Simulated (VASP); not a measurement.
Runs of VASP 6.6.1 on Mg2ZnS3. The structure is that of space group P6/mmm (No. 191), or close to it. The cells are those of the table. The cell was built from a structure type or drawn by symmetry, and may not be a known phase.

| potentials or basis | cell | k mesh | cutoff (eV) | mended | gap on the mesh (eV) | pressure (GPa) | relaxed volume (Å³/atom) |
| --- | --- | --- | --- | --- | --- | --- | --- |
| VASP PAW PBE potentials, release 64 (Mg_sv, Zn, S) | relaxed from a = 6.499, b = 6.499, c = 3.537 Å, angles 90.0, 90.0, 120.0°, 6 atoms | 3 × 3 × 6 | 750 | yes | none | 0.0 | 21.12 |
| VASP PAW PBE potentials, release 64 (Mg, Zn, S) | relaxed from a = 6.437, b = 6.437, c = 3.575 Å, angles 90.0, 90.0, 120.0°, 6 atoms | 6 × 6 × 10 | 600 | - | none | 0.0 | 21.52 |
| VASP PAW PBE potentials, release 64 (Mg, Zn, S) | relaxed from a = 5.675, b = 5.675, c = 4.059 Å, angles 90.0, 90.0, 120.0°, 6 atoms | 6 × 6 × 4 | 600 | - | none | -0.2 | (a) |
| VASP PAW PBE potentials, release 64 (Mg_sv, Zn, S) | relaxed from a = 6.499, b = 6.499, c = 3.537 Å, angles 90.0, 90.0, 120.0°, 6 atoms | 3 × 3 × 6 | 600 | - | none | -0.1 | 21.19 |

Alike in all rows: task relaxation of cell and atoms; level PBE; no spin polarisation; smearing gaussian 0.1 eV.

Task: Estimate the missing entries.

Result: (a) 21.59.

Caveats: some runs use coarse meshes; semilocal functionals underestimate gaps, so a narrow gap can read as zero; the cutoff is under 1.25 times the usual one of these potentials, so pressure, stress and relaxed cells hold a basis-set (Pulay) error (at least some runs).

A gap of «none» marks levels without a gap at the run's occupations.

The runs don't all hold the same shells in valence.

Follow-up:

There is a fault in the input of one of the VASP runs behind these results (Mg2ZnS3, PBE, 3×3×6 mesh, Mg_sv). ENCUT = 600 eV leaves little margin over the default cutoff (ENMAX) of the Mg_sv potential. An incomplete basis shows most in the stress, where it acts as a false pressure (Pulay stress), and so also in a relaxed cell. The usual choice for stresses is about 1.3 times the largest ENMAX.

So the calculation was run again with this line in the INCAR, all else as before:

```
ENCUT = 650
```

|  | first run | second run |
| --- | --- | --- |
| relaxed volume per atom (Å³) | 21.19 | 21.13 |

Here the values hardly move, which could only be known by checking.

Both runs used VASP 6.6.1, the later one in a build with local bug fixes that don't change this comparison. The second took 171 s on one core of an Intel Xeon Platinum 8375C, on a shared host.

Launch command of the runs: `mpirun -np 1 vasp_std > vasp.out`
